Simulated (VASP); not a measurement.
Sb3Se:

```
CELL_PARAMETERS angstrom
2.08618 -2.64625 0.00000
2.08618 2.64625 0.00000
0.00000 0.00000 11.21875
ATOMIC_POSITIONS crystal
Sb 0.50000 0.50000 0.75190
Sb 0.00000 0.00000 0.50000
Sb 0.50000 0.50000 0.24810
Se 0.00000 0.00000 0.00000
```

The cell was built from a structure type or drawn by symmetry, and may not be a known phase.

- Program: VASP 6.6.1
- Task: relaxation of cell and atoms
- Functional: PBE
- Potentials or basis: VASP PAW PBE potentials, release 64 (Sb, Se)
- Cutoff: 600 eV
- k mesh: 6 × 6 × 2
- Occupations: gaussian, width 0.1 eV
- Spin: no spin polarisation

At the start: pressure -7.4 GPa; volume 30.97 Å³/atom.

Task: Where does the relaxation end?

Result: Over 19 steps the energy falls by 188.1 meV/atom and the volume is 25.99 Å³/atom (-16.1 %); space group Cmmm (No. 65, to 0.1 Å) before and after.

The path:
| step | energy change (eV) | largest force (eV/Å) | pressure (GPa) | volume (Å³) |
| --- | --- | --- | --- | --- |
| 1 | 0.0000 | 0.1137 | -7.39 | 123.87 |
| 2 | -0.5579 | 0.3535 | 2.24 | 99.98 |
| 3 | -0.5776 | 0.3124 | 0.22 | 103.05 |
| 4 | -0.5774 | 0.3072 | -0.02 | 103.44 |
| 5 | -0.6051 | 0.2987 | -0.02 | 103.20 |
| 6 | -0.6637 | 0.3463 | 0.37 | 102.54 |
| 7 | -0.6969 | 0.1615 | 1.57 | 100.75 |
| 8 | -0.7162 | 0.0599 | 0.44 | 102.89 |
| 9 | -0.7179 | 0.0253 | 0.02 | 103.80 |
| 10 | -0.7308 | 0.0081 | -0.21 | 103.98 |
| 11 | -0.7421 | 0.0246 | -0.50 | 104.21 |
| 12 | -0.7401 | 0.1110 | -0.61 | 104.60 |
| 13 | -0.7442 | 0.0746 | -0.65 | 104.42 |
| 14 | -0.7443 | 0.0523 | -0.61 | 104.33 |
| 15 | -0.7480 | 0.0296 | 0.30 | 102.86 |
| 16 | -0.7481 | 0.0328 | 0.21 | 103.00 |
| 17 | -0.7502 | 0.0050 | 0.31 | 102.98 |
| 18 | -0.7512 | 0.0243 | 0.43 | 102.96 |
| 19 | -0.7524 | 0.0080 | -0.11 | 103.96 |

Final structure:
```cif
data_structure
_symmetry_space_group_name_H-M 'P 1'
_symmetry_Int_Tables_number 1
_cell_length_a 3.4063
_cell_length_b 3.4063
_cell_length_c 9.8911
_cell_angle_alpha 90.000
_cell_angle_beta 90.000
_cell_angle_gamma 115.062
_cell_volume 103.96
loop_
_atom_site_label
_atom_site_type_symbol
_atom_site_fract_x
_atom_site_fract_y
_atom_site_fract_z
_atom_site_occupancy
Sb1 Sb 0.50000 0.50000 0.76819 1
Sb2 Sb 0.00000 0.00000 0.50000 1
Sb3 Sb 0.50000 0.50000 0.23181 1
Se1 Se 0.00000 0.00000 0.00000 1
```

Caveat: the volume moved by over 15 % at a fixed basis, so the end points are rough; the highest band isn't always empty, so the run may have too few bands.

Time and hardware: the PBE cell relaxation behind this (4 atoms in its input) took 17 min of wall time on one MPI rank of Intel Xeon 8259CL. The command was `mpirun -np 1 vasp_std > vasp.out`. The host was shared with other jobs, which can slow a run.

Follow-up:

There is a warning in the output of the VASP run above:

```
Your highest band is occupied at some k-points! Unless you are
performing a calculation for an insulator or semiconductor, without
unoccupied bands, you have included TOO FEW BANDS!! Please increase
the parameter NBANDS in file INCAR to ensure that the highest band
is unoccupied at all k-points. It is always recommended to include
a few unoccupied bands to accelerate the convergence of
molecular-dynamics runs (even for insulators or semiconductors),
since the presence of unoccupied bands improves wavefunction
prediction and helps to suppress 'band-crossings'.
```

With 14 bands the highest one wasn't always empty. A run without an empty band can't tell whether further states should be occupied, and if they should, its results are off.

So the calculation was run again with this line in the INCAR, and nothing else changed:

```
NBANDS = 20
```

The warning no longer appears.

|  | first run | second run |
| --- | --- | --- |
| relaxed volume per atom (Å³) | 25.99 | 25.95 |
| relaxed length of the first cell vector (Å) | 3.406 | 3.404 |
| relaxed length of the third cell vector (Å) | 9.891 | 9.878 |

Here the values hardly move, which could only be known by checking. The table's cell vectors are those of the input file, which needn't be the axes named or drawn above.

Both runs used VASP 6.6.1, the later one in a build with local bug fixes. The second took 7.5 min on one core of an Intel Xeon 6975P-C, on a shared host.
